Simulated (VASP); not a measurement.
MgAsIr3:

```
CELL_PARAMETERS angstrom
4.41684 0.00000 0.00000
0.00000 4.41684 0.00000
0.00000 0.00000 4.41684
ATOMIC_POSITIONS crystal
Mg 0.00000 0.00000 0.00000
As 0.50000 0.50000 0.50000
Ir 0.50000 0.50000 0.00000
Ir 0.00000 0.50000 0.50000
Ir 0.50000 0.00000 0.50000
```

Base run:

- Program: VASP 6.6.1
- Functional: PBE
- Potentials or basis: VASP PAW PBE potentials, release 64 (Mg, As, Ir)
- Cutoff: 520 eV
- k mesh: 4 × 4 × 4
- Occupations: gaussian, width 0.1 eV
- Spin: no spin polarisation

Its results: band gap on the k mesh zero (band 17 reaches 6.62 eV, above the bottom of band 18 at 6.38 eV); pressure 18.9 GPa.

**Question.** The run is repeated on the same cell with these changes: potentials or basis from VASP PAW PBE potentials, release 64 (Mg, As, Ir) to VASP PAW PBE potentials, release 64 (Mg_sv, As_d, Ir_sv_GW); cutoff from 520 eV to 600 eV; further incar settings from ALGO = Normal; EDIFF = 1e-06; NBANDS = 25 to ALGO = Normal; EDIFF = 1e-06; NBANDS = 46; valence electrons from 34 to 76. What comes out?

**Answer.** Band gap on the k mesh zero (band 38 reaches 7.38 eV, above the bottom of band 39 at 7.18 eV); pressure 17.4 GPa.

Caveats: spin-orbit coupling is left out, which moves the levels of the heavy elements; the cutoff is under 1.25 times the usual one of these potentials, so pressure, stress and relaxed cells hold a basis-set (Pulay) error (some runs).

Follow-up:

There is a fault in the input of one of the VASP runs behind these results (MgAsIr3, PBE, 4×4×4 mesh, Mg_sv As_d Ir_sv_GW). ENCUT = 600 eV leaves little margin over the default cutoff (ENMAX) of the Mg_sv potential. An incomplete basis shows most in the stress, where it acts as a false pressure (Pulay stress), and so also in a relaxed cell. The usual choice for stresses is about 1.3 times the largest ENMAX.

So the calculation was run again with this line in the INCAR, all else as before:

```
ENCUT = 650
```

|  | first run | second run |
| --- | --- | --- |
| pressure (GPa) | 17.38 | 17.57 |

Here the values hardly move, which could only be known by checking.

Both runs used VASP 6.6.1, the later one in a build with local bug fixes that don't change this comparison. The second took 39 s on one core of an Intel Xeon 6975P-C, on a shared host.

The runs were launched with `mpirun -np 1 vasp_std > vasp.out`.
